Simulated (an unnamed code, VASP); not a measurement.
# GeF2: VASP beside the unnamed code, part 3 of 3

Wanted: the spread between two codes on one cell, functional and k mesh. The cell is taken from a series of runs on this material, whose earlier steps may have relaxed, scaled, displaced or heated it; both programs get it as it stands.

VASP 6.6.1 and the unnamed code.

So far: VASP: zone-centre phonons, PBE, pair 1; the unnamed code: zone-centre phonons, PBE, pair 1; Side by side; VASP: zone-centre phonons, PBE, pair 2; the unnamed code: zone-centre phonons, PBE, pair 2; Comparison.

## Step 8: VASP: zone-centre phonons, PBE, pair 3

Level of this step: PBE; plane waves and PAW (Ge_d, F) (VASP).

Second derivatives magnify differences that forces hide, and they need a tight electronic threshold.

INCAR reads:

```
SYSTEM = GeF2
PREC = Accurate
ENCUT = 600
EDIFF = 1E-08
NELM = 120
ISMEAR = 0
SIGMA = 0.01
LREAL = .FALSE.
ALGO = Normal
GGA = PE
NBANDS = 20
LORBIT = 11
LWAVE = .FALSE.
LCHARG = .FALSE.
ISIF = 2
LDIPOL = .TRUE.
IDIPOL = 3
DIPOL = 0.5 0.5 0.362
LVHAR = .TRUE.
IBRION = 8
LASPH = .TRUE.
GGA_COMPAT = .FALSE.
EFERMI = MIDGAP
NELMDL = -8
KPAR = 2
```

POSCAR reads:

```
GeF2
1.0
    3.7009767402      0.0000000000      0.0000000000
   -1.8504883701      3.2051398759      0.0000000000
    0.0000000000      0.0000000000     27.6000000000
Ge F
1 2
Direct
    0.0000000000      0.0000000000      0.3623188406
    0.3333333333      0.6666666667      0.3950011220
    0.6666666667      0.3333333333      0.3296365592
```

KPOINTS reads:

```
Automatic mesh
0
Gamma
9 9 1
0 0 0
```

Potentials, in the order of the species: Ge_d and F (PBE family, release 64).

Started as:

```bash
$ mpirun -np 2 vasp_std
```

Numbers of over 12 decimals in the logs are rounded to 6 here.

The log of the run:

```text
[... set-up lines as in an earlier step ...]
 entering main loop
       N       E                     dE             d eps       ncg     rms          rms(c)
DAV:   1     0.281537145956E+03    0.28154E+03   -0.12724E+04   520   0.141E+03
DAV:   2     0.349666131017E+02   -0.24657E+03   -0.23636E+03   676   0.314E+02
DAV:   3    -0.141381117692E+02   -0.49105E+02   -0.48947E+02   648   0.156E+02
DAV:   4    -0.155931052281E+02   -0.14550E+01   -0.14497E+01   628   0.343E+01
[...]
DAV:  24    -0.136991889513E+02   -0.48417E-06   -0.55575E-09   504   0.651E-04    0.322E-05
DAV:  25    -0.136991890323E+02   -0.81002E-07   -0.62306E-10   484   0.396E-04    0.897E-06
DAV:  26    -0.136991890394E+02   -0.71395E-08    0.11662E-10   444   0.926E-05
   1 F= -.13699189E+02 E0= -.13699189E+02  d E =0.000000E+00
 Linear response reoptimize wavefunctions to high precision
DAV:   1    -0.136991890511E+02   -0.11640E-07    0.12748E-10   444   0.947E-05
DAV:   2    -0.136991890510E+02    0.12005E-09    0.16679E-10   372   0.258E-05
[...]
RMM:  14    -0.532865915424E+00    0.29744E-07   -0.41367E-10  2945   0.333E-05    0.163E-06
RMM:  15    -0.532865930454E+00   -0.15030E-07   -0.39985E-09  2570   0.144E-05    0.279E-07
RMM:  16    -0.532865929772E+00    0.68183E-09    0.97716E-10  2473   0.723E-06    0.142E-07
 first order change of Fermi-energy   0.20473E-04
 force on displaced ion       2 direction 1 :  -0.869   0.001   0.001
 Linear response progress:
  Degree of freedom:   4/  4
       N       E                     dE             d eps       ncg     rms          rms(c)
RMM:   1    -0.566541769608E+00   -0.56654E+00    0.48034E-01  1030   0.428E+00
RMM:   2    -0.549785650911E+00    0.16756E-01   -0.12579E-02   916   0.842E-01    0.127E-01
RMM:   3    -0.550337914404E+00   -0.55226E-03   -0.14982E-03   911   0.300E-01    0.638E-02
RMM:   4    -0.550669655791E+00   -0.33174E-03   -0.35350E-04   957   0.146E-01    0.278E-02
[...]
RMM:  22    -0.551429594248E+00   -0.45001E-07    0.12994E-09   953   0.152E-05    0.476E-07
RMM:  23    -0.551429614216E+00   -0.19967E-07    0.13334E-09   893   0.900E-06    0.167E-07
RMM:  24    -0.551429620483E+00   -0.62674E-08    0.15403E-09   909   0.423E-06    0.802E-08
 first order change of Fermi-energy  -0.17923E+01
 force on displaced ion       2 direction 3 :   0.000   0.000  -5.508
 Linear response finished
```

Parts of OUTCAR (step 8):

```text
  Total       -1.1243465     -1.1243465     -0.0935686     -0.0000000      0.0000000      0.0000000
  in kB       -5.5022246     -5.5022246     -0.4578973     -0.0000000      0.0000000      0.0000000
  external PRESSURE =      -3.8207822 kB  Pullay stress =       0.0000000 kB

 POSITION                                       TOTAL-FORCE (eV/Angst)
 -----------------------------------------------------------------------------------
      0.00000      0.00000     10.00000         0.000000      0.000000     -0.000000
     -0.00000      2.13676     10.90203        -0.000000      0.000000      0.005579
      1.85049      1.06838      9.09797         0.000000     -0.000000     -0.005579
 -----------------------------------------------------------------------------------
    total drift:                                0.000000      0.000000      0.000143

[... 2 further parts left out ...]
```

## Step 9: unnamed code: zone-centre phonons, PBE, pair 3

The same cell, functional and mesh now go to the unnamed code, which takes its cutoff from its data sets.

The cell is taken from a series of runs on this material, whose earlier steps may have relaxed, scaled, displaced or heated it; both programs get it as it stands.

input.yaml reads:

```yaml
crystal:
  lattice:
    - [3.7009767402, 0.0, 0.0]
    - [-1.8504883701, 3.2051398759, 0.0]
    - [0.0, 0.0, 27.6]
  atoms:
    - { symbol: Ge, position: [0.0, 0.0, 0.3623188406] }
    - { symbol: F, position: [0.3333333333, 0.6666666667, 0.395001122] }
    - { symbol: F, position: [0.6666666667, 0.3333333333, 0.3296365592] }
  periodic: [true, true, false]
kpoints:
  mp_grid: { grid: [9, 9, 1] }
hamiltonian:
  xc: pbe
  pseudopotentials: { kind: paw, paw: { folder: soft_1 } }
scf:
  occupations: { method: fixed }
output:
  eigenvalues: true
phonons:
  method: dfpt
```

Started as:

```bash
$ dft run input.yaml --threads 4 --pin off --max-ram 16384MiB --backend cpu --events-out ev --progress --plain --runs-dir out
```

The log of the run:

```text
[...]
Crystal: 3 atoms, lattice volume = 327.395 Å³
Basis set: ecut = 420 eV, 6441 PW (Γ), exchange–correlation on 50×50×384 points (8 copies of the dense FFT grid, shifted against one another)
Bands: 18, of which v1, the nominal top of the filled ones, is band 14 counted from 1 (13 counted from 0)
Symmetry: 12 space group operations
[...]
k-point 24: bands = [... 10 lower, -9.9118, -9.3790, -9.1441, -7.2204, -2.6691, -1.7063, -0.1394, 1.6936]
  ° read free of the cell's end (the report's vacuum.weakly_bound_levels)
[...]
ASR residual: 4.425e-5 → 0.000e0 eV/Å²; symmetrization residual: 1.145e-5 eV/Å²
[...]
ASR residual per site (eV/Å²): 1.11e-5 4.31e-5 4.42e-5
  Γ frequencies (cm⁻¹): -186.29 -186.29 0.00 0.00 0.00 213.60 213.60 239.62 257.23
[...]
[key lines of the parts left out:]
SCF converged after 10 iterations
Free energy (F): -5911.693759 eV
Fermi energy:    -6.878139 eV
```

The job ended after 29 s (4 threads of Arm Neoverse V1, shared host; peak memory 0.96 GiB).

## Step 10: Side by side

Both answers:

```csv
quantity,unnamed code,VASP,difference
frequency 3 of the sorted lists (cm⁻¹),0.0,-128.4,+128.4
```

That frequency is where the two lists differ most. Here are all the zone-centre modes by rising frequency (cm⁻¹; imaginary ones negative). Three are rigid translations and should lie at zero:

```csv
program,modes
unnamed code,"-186.3, -186.3, 0.0, 0.0, 0.0, 213.6, 213.6, 239.6, 257.2"
VASP,"-181.2, -181.2, -128.4, 0.0, 0.0, 215.5, 215.5, 236.0, 331.9"
```

Not compared: the zone-centre modes one by one (VASP has an acoustic mode far from zero). Where the cell holds vacuum, a pressure given here is an average over it and none of the material.

## Step 11: Outcome

```
difference in frequency 3 of the sorted lists (zone-centre phonons, PBE, pair 1) : 129 cm⁻¹
difference in frequency 3 of the sorted lists (zone-centre phonons, PBE, pair 2) : 129 cm⁻¹
difference in frequency 3 of the sorted lists (zone-centre phonons, PBE, pair 3) : 128 cm⁻¹
```

In words: The difference in frequency 3 of the sorted lists is 129 cm⁻¹ (zone-centre phonons, PBE, pair 1). What causes the difference of the zone-centre phonons, PBE, pair 1 pair stays open here. What causes the difference of the zone-centre phonons, PBE, pair 2 pair stays open here. What causes the difference of the zone-centre phonons, PBE, pair 3 pair stays open here. 1 further pair of this series is not shown here. How closely two codes agree says nothing of how well the functional describes the real material.

## Going back: the dipole correction in a response run

Steps 2 and 5, named below, aren't in this part.

The input of VASP's phonon run in step 2 combines linear response (IBRION = 8) with the dipole correction (LDIPOL). VASP doesn't warn of that, but in this version the combination can spoil the modes that move atoms along the normal. The modes show it: a free slab can be moved in any direction at no cost, so three of them must be zero, yet only two lie within 10 cm⁻¹ of zero.

The rerun leaves the dipole correction out. Changes to INCAR:

```diff
-LDIPOL = .TRUE.
-IDIPOL = 3
-DIPOL = 0.5 0.5 0.362
-LVHAR = .TRUE.
-KPAR = 2
+KPAR = 8
```

KPAR shares the k points among the ranks. Before and after:

| run | LDIPOL |
| --- | --- |
| first run | on |
| rerun | off |
| finite displacements | on |

The modes in cm⁻¹, with imaginary ones negative and each column sorted, so that a row need not be the same vibration throughout:

| no. | first run | rerun | finite displacements |
| --- | --- | --- | --- |
| 1 | -177.7 | -177.7 | -177.3 |
| 2 | -175.2 | -175.3 | -174.6 |
| 3 | -129.2 | 0.0 | 0.0 |
| 4 | 0.2 | 0.2 | 0.0 |
| 5 | 1.4 | 1.4 | 0.5 |
| 6 | 205.1 | 205.1 | 205.8 |
| 7 | 222.9 | 222.8 | 224.1 |
| 8 | 244.9 | 244.1 | 244.9 |
| 9 | 337.3 | 256.9 | 261.9 |

Finite displacements (IBRION = 6) are an independent check, and do work with the dipole correction. Row by row, the rerun and that check differ by at most 5.0 cm⁻¹. The first run was on 2 MPI ranks of AMD EPYC 9R45 (Zen 5), shared host. The new runs used another build of VASP 6.6.1, on 8 MPI ranks of AMD EPYC (Zen 4) in a virtual machine, shared host.

The same test was made on these other runs of the study (modes are numbered from the lowest):

| run | quantity | first | rerun |
| --- | --- | --- | --- |
| PBE phonon run, first cell vector 3.593 Å (step 5) | mode 3 (cm⁻¹) | -129.2 | -0.2 |
|  | mode 9 (cm⁻¹) | 337.5 | 257.1 |
| PBE phonon run, first cell vector 3.701 Å (step 8) | mode 3 (cm⁻¹) | -128.4 | -0.6 |
|  | mode 9 (cm⁻¹) | 331.9 | 251.3 |

Row by row, the first run and the rerun differ most at no. 3 (-129.2 against 0.0 cm⁻¹) and no. 9 (337.3 against 256.9 cm⁻¹).

The new values don't simply replace the first ones:

- PBE phonon run, first cell vector 3.701 Å (step 8). Row by row, its rerun and a check by finite displacements differ most at no. 9 (251.3 against 256.9 cm⁻¹). Those frequencies stay in doubt.

[Lines on the potential files, build, host, timing and source positions are cut from VASP's logs without a mark.]

[Logs are printed without paths, hosts, clocks, repeated set-up lines and the standing remarks that a program may print on its own settings, such as how far it seeks lower states.]

[Hosts, paths, dates, database ids (printed as entryN), source tags and the programs' standing remarks are cut or masked in the printed files.]

[VASP runs that did not converge can be left out without a line of their own.]
